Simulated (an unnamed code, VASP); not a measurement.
**B5P in VASP and in the unnamed code**

File INCAR:

```
PREC = Accurate
ENCUT = 500
EDIFF = 1E-7
ISMEAR = 0
SIGMA = 0.2
LREAL = F
LASPH = T
NELM = 120
ALGO = Normal
ISIF = 3
LWAVE = F
LCHARG = F
GGA = PE
IBRION = 2
NSW = 36
EDIFFG = -0.08
GGA_COMPAT = F
NELMIN = 4
```

KPOINTS

```
Automatic mesh
0
Gamma
  4 4 4
```

Contents of POSCAR:

```
B5P
1.0
    0.0000000000      3.2027053900      3.2027053900
    3.2027053900      0.0000000000      3.2027053900
    3.2027053900      3.2027053900      0.0000000000
B P
5 1
Direct
    0.2500000000      0.2500000000      0.2500000000
    0.1250000000      0.6250000000      0.6250000000
    0.6250000000      0.6250000000      0.6250000000
    0.6250000000      0.1250000000      0.6250000000
    0.6250000000      0.6250000000      0.1250000000
    0.0000000000      0.0000000000      0.0000000000
```

Input for the unnamed code:

```yaml
crystal:
  lattice:
    - [0.0, 3.20270539, 3.20270539]
    - [3.20270539, 0.0, 3.20270539]
    - [3.20270539, 3.20270539, 0.0]
  atoms:
    - { symbol: B, position: [0.25, 0.25, 0.25] }
    - { symbol: B, position: [0.125, 0.625, 0.625] }
    - { symbol: B, position: [0.625, 0.625, 0.625] }
    - { symbol: B, position: [0.625, 0.125, 0.625] }
    - { symbol: B, position: [0.625, 0.625, 0.125] }
    - { symbol: P, position: [0.0, 0.0, 0.0] }
basis:
  ecutwfc: 420
kpoints:
  mp_grid: { grid: [4, 4, 4] }
hamiltonian:
  xc: pbe
scf:
  occupations: { method: gaussian, width: 0.2 }
  lower_state_search: "off"
output:
  forces: true
  stress: true
  eigenvalues: true
relax:
  adjacent_minimum: "off"
  f_tol: 0.08
  max_steps: 16
  cell: { stress_tol: 0.8 }
```

Change from the starting cell: species swapped into the ZrNi5 type (F-43m, No. 216).

Alike in both runs: task relaxation of cell and atoms; functional PBE; k mesh 4 × 4 × 4; occupations gaussian, width 0.2 eV; no spin polarisation.

```csv
,VASP,unnamed code
version,VASP 6.6.1,unnamed code
potentials or method,"VASP PAW PBE potentials, release 64 (B, P), cutoff 500 eV","scalar-relativistic, plane waves, PAW"
valence electrons in the cell,20,20
```

The unnamed code gave:

- gap on the k mesh at the Fermi level, each at its own relaxed structure (eV): none
- relaxed volume (Å³/atom): 7.33
- relaxed cell length with the largest relative difference (Å): 3.961

What did VASP give for the same quantities?

gap on the k mesh at the Fermi level, each at its own relaxed structure (eV): none; relaxed volume (Å³/atom): 7.35; relaxed cell length with the largest relative difference (Å): 3.966.

A gap of «none» marks a metal or a gap that the smearing closes.

The k mesh is coarse, so the values compare programs but aren't converged. Noted on VASP's run: the volume moved by over 15 %; too few bands were computed for a metal, which may touch its energy and stress.

Time and hardware:

- unnamed code: 12 s of wall time on 1 thread of an Intel Xeon at 2.5 GHz (Skylake/Cascade Lake), started by `dft run input.yaml --threads 1 --pin off --max-ram 2560MiB --backend cpu --events-out ev --progress --plain --runs-dir out`.

Each time is that of a single run on a host shared with other jobs, which can slow it. The unnamed code's time covers its whole relaxation, of 7 steps. The unnamed code was a development build.

Checking the settings:

The output of the VASP run above holds a warning:

```
Your highest band is occupied at some k-points! Unless you are
performing a calculation for an insulator or semiconductor, without
unoccupied bands, you have included TOO FEW BANDS!! Please increase
the parameter NBANDS in file INCAR to ensure that the highest band
is unoccupied at all k-points. It is always recommended to include
a few unoccupied bands to accelerate the convergence of
molecular-dynamics runs (even for insulators or semiconductors),
since the presence of unoccupied bands improves wavefunction
prediction and helps to suppress 'band-crossings'.
```

With 14 bands the highest one wasn't always empty. A run without an empty band can't tell whether further states should be occupied, and if they should, its results are off.

The run was repeated with this line in the INCAR, all else as before:

```
NBANDS = 20
```

The warning no longer appears.

|  | first run | second run |
| --- | --- | --- |
| energy per atom, σ → 0 (eV) | -4.8025 | -4.8066 |
| relaxed volume per atom (Å³) | 7.35 | 7.36 |
| relaxed length of the first cell vector (Å) | 3.966 | 3.968 |

With the change the energy per atom falls by 0.0041 eV. As far as this setting goes, the second run's values are the better ones. But the second run ends far from its input cell, whose plane waves it kept, so it should be relaxed again from there. The other settings and the input cell are as before, and weren't tested.

Both runs used VASP 6.6.1, the later one in a build with local bug fixes that don't change this comparison.
